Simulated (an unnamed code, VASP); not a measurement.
## Cross-check of Al2W (Al-W-Al stack, (100) layers) between VASP and the unnamed code

Wanted: the spread between two codes on one cell, functional and k mesh. Of the first pair: The structure shown is the start of the unnamed-code relaxation below; VASP solves that cell, so the two are compared at the walk's first step.

Calculated with the unnamed code; plane waves, with VASP 6.6.1 beside it; PBEsol.

## 1. Starting point

The cell holds 3 atoms: 2 Al and 1 W. Cell: a = 2.815 Å, b = 2.815 Å, c = 31.763 Å, α = 90.0°, β = 90.0°, γ = 90.0°. It derives from Al2W. Vacuum lies along c. The height across the vacuum is the one that the program set for its solve, not the one typed.

## 2. The unnamed code: relaxation, PBEsol

The unnamed code runs on its PAW soft_1 files.

The two programs are compared at the cell with which this relaxation starts, whose forces are those of its first step.

Input file input.yaml:

```yaml
crystal:
  lattice:
    - [2.81524, 0.0, 0.0]
    - [0.0, 2.81524, 0.0]
    - [0.0, 0.0, 14.98135]
  atoms:
    - { symbol: Al, position: [0.0, 0.0, 0.36712311] }
    - { symbol: W, position: [0.5, 0.5, 0.5] }
    - { symbol: Al, position: [0.0, 0.0, 0.63287689] }
  periodic: [true, true, false]
kpoints:
  mp_grid: { grid: [10, 10, 1] }
hamiltonian:
  xc: pbesol
  pseudopotentials: { kind: paw, paw: { folder: soft_1 }, xc_functional: pbe }
scf:
  occupations: { method: gaussian, width: 0.1 }
output:
  forces: true
  stress: true
  eigenvalues: true
relax:
  adjacent_minimum: "off"
  f_tol: 0.005
  max_steps: 80
  cell: { stress_2d_tol: 0.02 }
```

Run with:

```console
$ dft run input.yaml --threads 4 --pin off --max-ram 12288MiB --backend cpu --events-out ev --progress --plain --runs-dir out
```

Numbers of over 12 decimals in the logs are rounded to 6 here.

The program printed:

```text
Warning: crystal.periodic: the lattice vector that does not repeat stood 0.000° off the slab's normal, 14.981 Å along it as the deck builds it. The run solves the slab on a vector along the normal, 31.763 Å long, with every atom where it was (on the deck's vector they left 11.00 Å outside them, and the widest stretch free of ions among them is 1.99 Å). A fractional position that the run reports is one of the run's ce [...]
crystal.periodic: the lattice vector that does not repeat stood 0.000° off the slab's normal, 14.981 Å along it as the deck builds it. The run solves the slab on a vector along the normal, 31.763 Å long, with every atom where it was (on the deck's vector they left 11.00 Å outside them, and the widest stretch free of ions among them is 1.99 Å). A fractional position that the run reports is one of the run's cell, which [...]
Engine: dft, aarch64-unknown-linux-gnu
Pseudopotentials: kind: paw
Pseudopotential: Al, paw, valence charge 3, recommended cutoff 420 eV (normal), soft_1/Al.paw
Pseudopotential: W, paw, valence charge 14, recommended cutoff 420 eV (normal), soft_1/W.paw
Functional definition: PBEsol
  exchange = pbesol_x
  correlation = pbesol_c
Crystal: 3 atoms, lattice volume = 251.738 Å³
Basis set: ecut = 420 eV, 4975 PW (Γ), exchange–correlation on 40×40×432 points (8 copies of the dense FFT grid, shifted against one another)
Bands: 14, of which v1, the nominal top of the filled ones, is band 10 counted from 1 (9 counted from 0)
Symmetry: 16 space group operations
Space group: P4/mmm (ITA 123), of the structure as read, at distance tolerance 6.3e-5 Å
k-points: 21 of 100
Non-local potential: Al, projectors of the file, l = 0: 2, l = 1: 2, l = 2: 1
Non-local potential: W, projectors of the file, l = 0: 3, l = 1: 2, l = 2: 2, l = 3: 1
PAW form: soft (Blöchl's): semilocal exchange-correlation on the pseudo side does not see the compensation charge
PAW frozen core: Al, regenerated for the run's functional, and the local potential with it (the file was generated under x = pbe(κ = 0.804, μ = 0.219515), c = pbe(β = 0.066725))
PAW frozen core: W, regenerated for the run's functional, and the local potential with it (the file was generated under x = pbe(κ = 0.804, μ = 0.219515), c = pbe(β = 0.066725))
PAW one-centre angular grid: Al, 110 points (default); XC on 64 Gauss nodes
PAW one-centre angular grid: W, 590 points (default); XC on 64 Gauss nodes
Initial density: superposition of atomic densities (neutral atoms: chi_scale 0, normalization atom)
Initial wavefunctions: pseudopotential atomic-orbital guess
Functional: x = pbesol(κ = 0.804, μ = 0.123457), c = pbesol(β = 0.046)
SCF iter   1: F=—  HF=-11306.250365 eV  |F-HF|=—  |Δ(HF+E_count)|=         —  Δρ=2.31e-2  dr2=1.26e1  ethr=3.10e-3  ⟨swp⟩=13.7  Hψ=3134  notcnv=0
preconditioner: auto → LDOS  [metal: Δε(μ)=0.019 eV  Ē_g=5.690 eV  σ=0.100 eV  W_gap=0.11  n_scr=18 (ndim 8)  ℏωp=8.1 eV  f_vac=0.709  D(μ)=2.50/eV (n_scr^D=12)  β→1.0]
[...]
Basis set: ecut = 420 eV, 4431 PW (Γ), exchange–correlation on 40×40×432 points (8 copies of the dense FFT grid, shifted against one another)
iter 1 solved again at ethr=1.53e-5 eV; its pass at ethr=3.10e-3 eV (dr2=3.06e-3 eV) is discarded
SCF iter   1: F=—  HF=-11305.138025 eV  |F-HF|=—  |Δ(HF+E_count)|=         —  Δρ=3.80e-4  dr2=2.94e-3  ethr=1.53e-5  ⟨swp⟩=3.7  Hψ=3222  notcnv=0
preconditioner: auto → LDOS  [insulator: Δε(μ)=0.207 eV  Ē_g=5.651 eV  σ=0.100 eV  W_gap=0.69  n_scr=18 (ndim 8)  ℏωp=8.5 eV  f_vac=0.713  D(μ)=2.29/eV (n_scr^D=12)  ε∞_Penn≈3.3  β→1.0]
SCF iter   2: F=—  HF=-11305.137600 eV  |F-HF|=—  |Δ(HF+E_count)|=   4.25e-4  Δρ=1.90e-4  dr2=3.41e-4  ethr=1.47e-5  ⟨swp⟩=1.8  Hψ=312  notcnv=0
SCF iter   3: F=—  HF=-11305.137598 eV  |F-HF|=—  |Δ(HF+E_count)|=   2.68e-6  Δρ=4.97e-5  dr2=2.71e-5  ethr=1.70e-6  ⟨swp⟩=2.5  Hψ=383  notcnv=0
SCF iter   4: F=—  HF=-11305.137573 eV  |F-HF|=—  |Δ(HF+E_count)|=   2.44e-5  Δρ=1.47e-5  dr2=7.01e-7  ethr=1.36e-7  ⟨swp⟩=3.2  Hψ=517  notcnv=0
SCF iter   5: F=-11305.137574 eV  HF=-11305.137574 eV  |F-HF|=2.60e-8  |Δ(HF+E_count)|=   5.25e-7  Δρ=4.63e-6  dr2=8.16e-8  ethr=1.50e-9  ⟨swp⟩=13.5  Hψ=2180  notcnv=0
SCF 4 converged in 5 iterations: F = -11305.137574 eV  dr2 = 8.16e-8
relax step   4: F+E_penalty+E_count = -11305.13757382 eV  Δ(F+E_penalty+E_count) = -2.870e-3 eV  max|allowed force component| = 1.392e-2 eV/Å  Δτ_max = 0.0035 Å  P = -0.518 N/m  Ω = 226.926 Å³  energy of the carried Pulay correction = +1.240e-3 eV  fix = [c, alpha, beta]  reactions: c +0.000 N/m  (5 SCF iters, dr2 threshold 3.00e-7 eV, accepted)
[...]
relax step   5: F+E_penalty+E_count = -11305.13802677 eV  Δ(F+E_penalty+E_count) = -4.529e-4 eV  max|allowed force component| = 1.047e-3 eV/Å  Δτ_max = 0.0004 Å  P = +0.021 N/m  Ω = 226.083 Å³  energy of the carried Pulay correction = +1.285e-3 eV  fix = [c, alpha, beta]  reactions: c +0.000 N/m  (4 SCF iters, dr2 threshold 3.00e-7 eV, accepted)
[...]
relax step   6: F+E_penalty+E_count = -11305.13802590 eV  Δ(F+E_penalty+E_count) = +8.659e-7 eV  max|allowed force component| = 4.379e-5 eV/Å  Δτ_max = 0.0001 Å  P = -0.000 N/m  Ω = 226.113 Å³  energy of the carried Pulay correction = +1.283e-3 eV  fix = [c, alpha, beta]  reactions: c +0.000 N/m  (4 SCF iters, dr2 threshold 5.48e-10 eV, accepted)
[...]
relax step   7: F+E_penalty+E_count = -11305.13719728 eV  Δ(F+E_penalty+E_count) = +8.286e-4 eV  max|allowed force component| = 1.016e-4 eV/Å  Δτ_max = 0.0000 Å  P = -0.016 N/m  Ω = 226.113 Å³  fix = [c, alpha, beta]  reactions: c +0.000 N/m  stress off target by 1.61e-2 N/m on what of the cell is left free  SCF on the basis re-selected at this cell (its energy is not comparable with the rows above)  (7 SCF iters)
basis re-selected at this cell: Δ(F+E_penalty+E_count) = +8.286e-4 eV, ΔP = -0.016 N/m vs the last step (what re-selecting the basis moved, of the pressure what is left beyond the Pulay correction that the steps carried, after the strain that the cell walked since its last selection, with what the two solves' SCF thresholds leave and, on support functions, any second-order correction that the steps lacked; it is no measure of the basis error at this ecutwfc). The dense FFT grid was sized anew with the basis: this SCF ran on 18×18×216 points, the steps before it on 20×20×216, so part of this shift can come from that change (see relax.cell in the input reference). [rest of the remark cut]
SCF converged after 7 iterations
Free energy (F): -11305.137197 eV
Harris-Foulkes:  -11305.137197 eV  (|F-HF|=3.64e-11)
Internal energy: -11305.125879 eV  (E = F + TS)
E sigma→0 (E₀):  -11305.131538 eV
Entropy (-TS):   -0.011318 eV (-3.773 meV/atom)
Fermi energy:    -4.825917 eV
--- Per-component energies (eV) ---
  E_band       = -514.512949
  E_kinetic    = 467.695594
  E_local      = -33973.707358  (includes V_loc(G=0)·N_el)
  E_nonlocal   = -1.313667
  E_hartree    = 16726.480159
  E_xc         = -339.555819
  E_vxc        = -288.265541  (∫ρ·V_xc dr)
  E_paw        = -9365.148086  (= ΣΔE_a)
  E_vpaw       = -171.882431  (= ΣTr[D̂ρ^β])
  E_aug_tail   = 0.000149  (compensation charges beyond the density's cutoff)
  E_ewald      = 15180.163012
  E_core_change = 0.260136  (= ΣΔE_core)
  E_smearing   = -0.011318  (= −TS)
  E_closure    = -0.000000  (closes the sum)
  Σ components = -11305.137197   (vs F -11305.137197, Δ=0.00e0)
--- Forces (eV/Å), atoms counted from 1 ---
  atom   1  Al    -0.00000000     0.00000000     0.00010159
  atom   2  W      0.00000000     0.00000000     0.00000000
  atom   3  Al    -0.00000000     0.00000000    -0.00010159
  max |Σ_I F_I| component: 1.60e-27 eV/Å
--- 2D stress c σ (N/m, compression-positive) ---
       -0.016087       0.000000       0.000000
        0.000000      -0.016087       0.000000
        0.000000       0.000000       0.000000
  P = ½ c Tr σ = -0.0161 N/m
--- Band table (eV; the first three rows and the last of 21) ---
  k-point 0: bands = [... 6 lower, -10.5413, -8.6667, -6.4780, -6.2684, -2.9167, -2.9167, -0.8866, -0.6503]
  k-point 1: bands = [... 6 lower, -10.2608, -8.4075, -6.3430, -6.3168, -3.3553, -2.8390, -0.7305, -0.7036]
  k-point 2: bands = [... 6 lower, -9.5761, -7.6455, -6.7356, -5.8785, -3.8550, -2.6277, -1.8366, -0.3989]
  k-point 20: bands = [... 6 lower, -8.1964, -5.5147, -4.6514, -4.6514, -2.4626, -1.8483, -1.7860, -1.7860]
--- Relaxed structure (6 steps of the walk, 6 accepted, 1 SCFs on fresh bases) ---
  F+E_penalty+E_count = -11305.13719728 eV   max|allowed force component| = 1.016e-4 eV/Å   (the final SCF, on the basis selected at the relaxed cell)
  cell:  # Å, volume = 226.1126 Å³
    - [2.668110, 0, 0.0]
    - [0, 2.668110, 0.0]
    - [0.0, 0.0, 31.762701]
  atoms:
    - { symbol: Al, position: [0, 0, 0.169279] }
    - { symbol: W, position: [0.5, 0.5, 0.235832] }
    - { symbol: Al, position: [0, 0, 0.302386] }
```

The job ended after 17 s (4 threads of Arm Neoverse V1, shared host; peak memory 0.54 GiB).

The column dr2 measures how far the density is from self-consistency, as an energy; F and HF (Harris–Foulkes) agree once it is small.

## 3. VASP: single point, PBEsol, start cell, pair 1

The same cell, functional, mesh and smearing now go to VASP, with its own data sets.

Lines of VASP's logs that name or quote its potential files are left out.

Input file INCAR:

```
SYSTEM = Al2W
PREC = Accurate
ENCUT = 520
EDIFF = 1E-06
NELM = 120
ISMEAR = 0
SIGMA = 0.1
LREAL = .FALSE.
ALGO = Normal
GGA = PS
NBANDS = 12
LASPH = .TRUE.
LORBIT = 11
LWAVE = .FALSE.
LCHARG = .FALSE.
ISIF = 2
LDIPOL = .TRUE.
IDIPOL = 3
DIPOL = 0.5 0.5 0.236
LVHAR = .TRUE.
GGA_COMPAT = .FALSE.
NELMDL = -8
KPAR = 2
```

Input file POSCAR:

```
Al2W
1.0
    2.8152400000      0.0000000000      0.0000000000
    0.0000000000      2.8152400000      0.0000000000
    0.0000000000      0.0000000000     31.7627010000
Al W
2 1
Direct
    0.0000000000      0.0000000000      0.1731590774
    0.0000000000      0.0000000000      0.2985057851
    0.5000000000      0.5000000000      0.2358324313
```

Input file KPOINTS:

```
Automatic mesh
0
Gamma
10 10 1
0 0 0
```

The projector-augmented-wave data sets are Al and W (PBE family, release 64).

Run with:

```console
$ mpirun -np 2 vasp_std
```

The program printed:

```text
[banner, memory and clock lines left out]
running    2 mpi-ranks, on    1 nodes
 distrk:  each k-point on    1 cores,    2 groups
 distr:  one band on    1 cores,    1 groups

 POSCAR found type information on POSCAR AlW
 POSCAR found :  2 types and       3 ions
|                                                                             |
|               ----> ADVICE to this user running VASP <----                  |
|                                                                             |
|     You enforced a specific xc type in the INCAR file but a different       |
|     [... a line on the potential file left out ...]
|     I HOPE YOU KNOW WHAT YOU ARE DOING!                                     |
|                                                                             |

 LDA part: xc-table for (Slater+PW92), standard interpolation
 POSCAR, INCAR and KPOINTS ok, starting setup
 FFT: planning ... GRIDC
 FFT: planning ... GRID_SOFT
 FFT: planning ... GRID
 WAVECAR not read
 entering main loop
       N       E                     dE             d eps       ncg     rms          rms(c)
DAV:   1     0.506224573291E+02    0.50622E+02   -0.36596E+03   504   0.679E+02
DAV:   2    -0.154143217089E+02   -0.66037E+02   -0.61413E+02   860   0.114E+02
DAV:   3    -0.212431693236E+02   -0.58288E+01   -0.56217E+01   696   0.359E+01
DAV:   4    -0.214563041847E+02   -0.21313E+00   -0.20994E+00   672   0.846E+00
DAV:   5    -0.214626094787E+02   -0.63053E-02   -0.63004E-02   736   0.144E+00
DAV:   6    -0.214627896020E+02   -0.18012E-03   -0.18011E-03   720   0.240E-01
DAV:   7    -0.214628011878E+02   -0.11586E-04   -0.11586E-04   832   0.493E-02
DAV:   8    -0.214628017457E+02   -0.55789E-06   -0.55844E-06   648   0.777E-03    0.186E+01
DAV:   9    -0.204934280670E+02    0.96937E+00   -0.13938E+00   552   0.556E+00    0.897E+00
DAV:  10    -0.203228641644E+02    0.17056E+00   -0.15026E+00   724   0.712E+00    0.165E+00
DAV:  11    -0.202504367755E+02    0.72427E-01   -0.38643E-01   760   0.298E+00    0.454E-01
DAV:  12    -0.202470288783E+02    0.34079E-02   -0.27296E-02   592   0.869E-01    0.233E-01
DAV:  13    -0.202464199105E+02    0.60897E-03   -0.17382E-03   696   0.251E-01    0.619E-02
DAV:  14    -0.202466270372E+02   -0.20713E-03   -0.64609E-04   592   0.117E-01    0.341E-02
[...]
DAV:  18    -0.202480029447E+02   -0.19199E-03   -0.14553E-05   572   0.158E-02    0.328E-03
DAV:  19    -0.202480515863E+02   -0.48642E-04   -0.23654E-06   616   0.666E-03    0.982E-04
DAV:  20    -0.202480665729E+02   -0.14987E-04   -0.53650E-07   504   0.225E-03    0.913E-04
DAV:  21    -0.202480786662E+02   -0.12093E-04   -0.25042E-07   452   0.163E-03    0.314E-04
DAV:  22    -0.202480844607E+02   -0.57944E-05   -0.27267E-07   484   0.124E-03    0.304E-04
DAV:  23    -0.202480869074E+02   -0.24467E-05   -0.36185E-08   444   0.623E-04    0.114E-04
DAV:  24    -0.202480888462E+02   -0.19388E-05   -0.36393E-08   400   0.505E-04    0.128E-04
DAV:  25    -0.202480896288E+02   -0.78260E-06   -0.10084E-08   384   0.329E-04
   1 F= -.20248090E+02 E0= -.20237963E+02  d E =-.202523E-01
```

From OUTCAR (step 3):

```text
ion  position               nearest neighbor table
   1  0.000  0.000  0.173-   3 2.82   3 2.82   3 2.82   3 2.82
   2  0.000  0.000  0.299-   3 2.82   3 2.82   3 2.82   3 2.82
   3  0.500  0.500  0.236-   2 2.82   2 2.82   2 2.82   2 2.82   1 2.82   1 2.82   1 2.82   1 2.82

  LATTYP: Found a simple tetragonal cell.
 ALAT       =     2.8152400000
 C/A-ratio  =    11.2824132223

 Subroutine GETGRP returns: Found 16 space group operations
 (whereof  8 operations were pure point group operations)

The static configuration has the point symmetry C_4v.
 The point group associated with its full space group is D_4h.

 Found     21 irreducible k-points:

   k-points           NKPTS =     21   k-points in BZ     NKDIM =     21   number of bands    NBANDS=     12

   dimension x,y,z NGX =    24 NGY =   24 NGZ =  240
   dimension x,y,z NGXF=    48 NGYF=   48 NGZF=  480

   ENCUT  =  520.0 eV  38.22 Ry    6.18 a.u.   5.23  5.23 59.06*2*pi/ulx,y,z

   NELECT =      12.0000    total number of electrons

 k-points in reciprocal lattice and weights: Automatic mesh
   0.00000000  0.00000000  0.00000000       0.010
   0.10000000  0.00000000  0.00000000       0.040
   0.20000000  0.00000000  0.00000000       0.040
   0.30000000  0.00000000  0.00000000       0.040
   0.40000000  0.00000000  0.00000000       0.040
   0.50000000  0.00000000  0.00000000       0.020
   0.10000000  0.10000000  0.00000000       0.040
   0.20000000  0.10000000  0.00000000       0.080
   0.30000000  0.10000000  0.00000000       0.080
[...]
0.50000000  0.40000000  0.00000000       0.040
   0.50000000  0.50000000  0.00000000       0.010

 dipolmoment           0.000000      0.000000      0.000001 electrons x Angstroem

 average (electrostatic) potential at core
       1 -82.3749       2 -82.3749       3 -47.6942

 E-fermi :  -2.2531

 k-point     1 :       0.0000    0.0000    0.0000
  band No.  band energies     occupation
    ...
      2      -9.9053      2.00000
      3      -7.4637      2.00000
      4      -5.7828      2.00000
      5      -3.3100      2.00000
      6      -3.1745      2.00000
      7      -1.2160      0.00000
      8      -1.2160      0.00000
      9       1.0827      0.00000
     10       1.8003      0.00000
     11       1.9841      0.00000
    ...

 k-point     2 :       0.1000    0.0000    0.0000
  band No.  band energies     occupation
    ...
      2      -9.7691      2.00000
      3      -7.2335      2.00000
      4      -5.5973      2.00000
      5      -3.3536      2.00000
      6      -3.1903      2.00000
      7      -1.3517      0.00000
      8      -1.1482      0.00000
      9       0.6578      0.00000
     10       1.9611      0.00000
     11       2.2131      0.00000
    ...

 k-point     3 :       0.2000    0.0000    0.0000
  band No.  band energies     occupation
    ...
      2      -9.3821      2.00000
      3      -6.6407      2.00000
      4      -5.0843      2.00000
      5      -3.9270      2.00000
      6      -2.9002      2.00000
      7      -1.4133      0.00000
      8      -0.9638      0.00000
      9      -0.2480      0.00000
     10       1.7212      0.00000
     11       2.5264      0.00000
    ...

  Total       -4.4899329     -4.4899329     -0.3586447      0.0000000      0.0000000      0.0000000
  in kB      -28.5760477    -28.5760477     -2.2825838      0.0000000      0.0000000      0.0000000
  external PRESSURE =     -19.8115598 kB  Pullay stress =       0.0000000 kB

  energy-cutoff  :      520.00
  volume of cell :      251.74
      direct lattice vectors                 reciprocal lattice vectors
     2.815240000  0.000000000  0.000000000     0.355209503  0.000000000  0.000000000
     0.000000000  2.815240000  0.000000000     0.000000000  0.355209503  0.000000000
     0.000000000  0.000000000 31.762701000     0.000000000  0.000000000  0.031483469

 POSITION                                       TOTAL-FORCE (eV/Angst)
 -----------------------------------------------------------------------------------
      0.00000      0.00000      5.50000         0.000000     -0.000000      0.087798
      0.00000      0.00000      9.48135         0.000000     -0.000000     -0.087798
      1.40762      1.40762      7.49068         0.000000      0.000000      0.000000
 -----------------------------------------------------------------------------------
    total drift:                                0.000000     -0.000000     -0.000000

  FREE ENERGIE OF THE ION-ELECTRON SYSTEM (eV)
  ---------------------------------------------------
  free  energy   TOTEN  =       -20.2480896288 eV

  energy  without entropy=      -20.2278373443  energy(sigma->0) =      -20.23796349

 vacuum level on the upper side and lower side of the slab         2.482         2.482

 total charge
# of ion       s       p       d       tot
------------------------------------------
    1        0.418   0.351   0.000   0.770
    2        0.418   0.351   0.000   0.770
    3        0.622   0.539   4.159   5.320
--------------------------------------------------
tot          1.458   1.242   4.159   6.860

[... 3 further parts left out ...]
```

The run ends at a pressure of -1.98 GPa, with forces up to 0.088 eV/Å.

## 4. Differences

Known differences besides the potentials themselves: the unnamed code cuts the interaction across the vacuum, VASP repeats the sheet with a dipole correction (LDIPOL); the data sets hold 20 valence electrons in the unnamed code (on its PAW soft_1 files) and 12 in VASP; the cutoff is 420 eV in the unnamed code and 520 eV in VASP; the unnamed code makes its cores anew for this functional, VASP keeps those of its PBE data sets. Total energies have different zeros and are not compared.

Forces (eV/Å; atoms numbered as in POSCAR):

```
atom       unnamed x, y, z          VASP x, y, z
 Al1   0.000, 0.000, 0.063   0.000, 0.000, 0.088
 Al2  0.000, 0.000, -0.063  0.000, 0.000, -0.088
  W3   0.000, 0.000, 0.000   0.000, 0.000, 0.000
```

The forces differ by 12 meV/Å r.m.s., which is 27.8 % of the r.m.s. force of 0.041 eV/Å (both taken over all components). Where the cell holds vacuum, a pressure given here is an average over it and none of the material.

## 5. The unnamed code: relaxation, PBEsol

This run makes the geometry at which the two programs are then compared.

The structure compared here is the end of the unnamed-code relaxation.

This is the run of step 2 again, met here at its other cell.

(Part 1 of 2 ends here.)

[Lines on the potential files, build, host, timing and source positions are cut from VASP's logs without a mark.]

[Logs are printed without paths, hosts, clocks, repeated set-up lines and the standing remarks that a program may print on its own settings, such as how far it seeks lower states.]

[Hosts, paths, dates, database ids (printed as entryN), source tags and the programs' standing remarks are cut or masked in the printed files.]
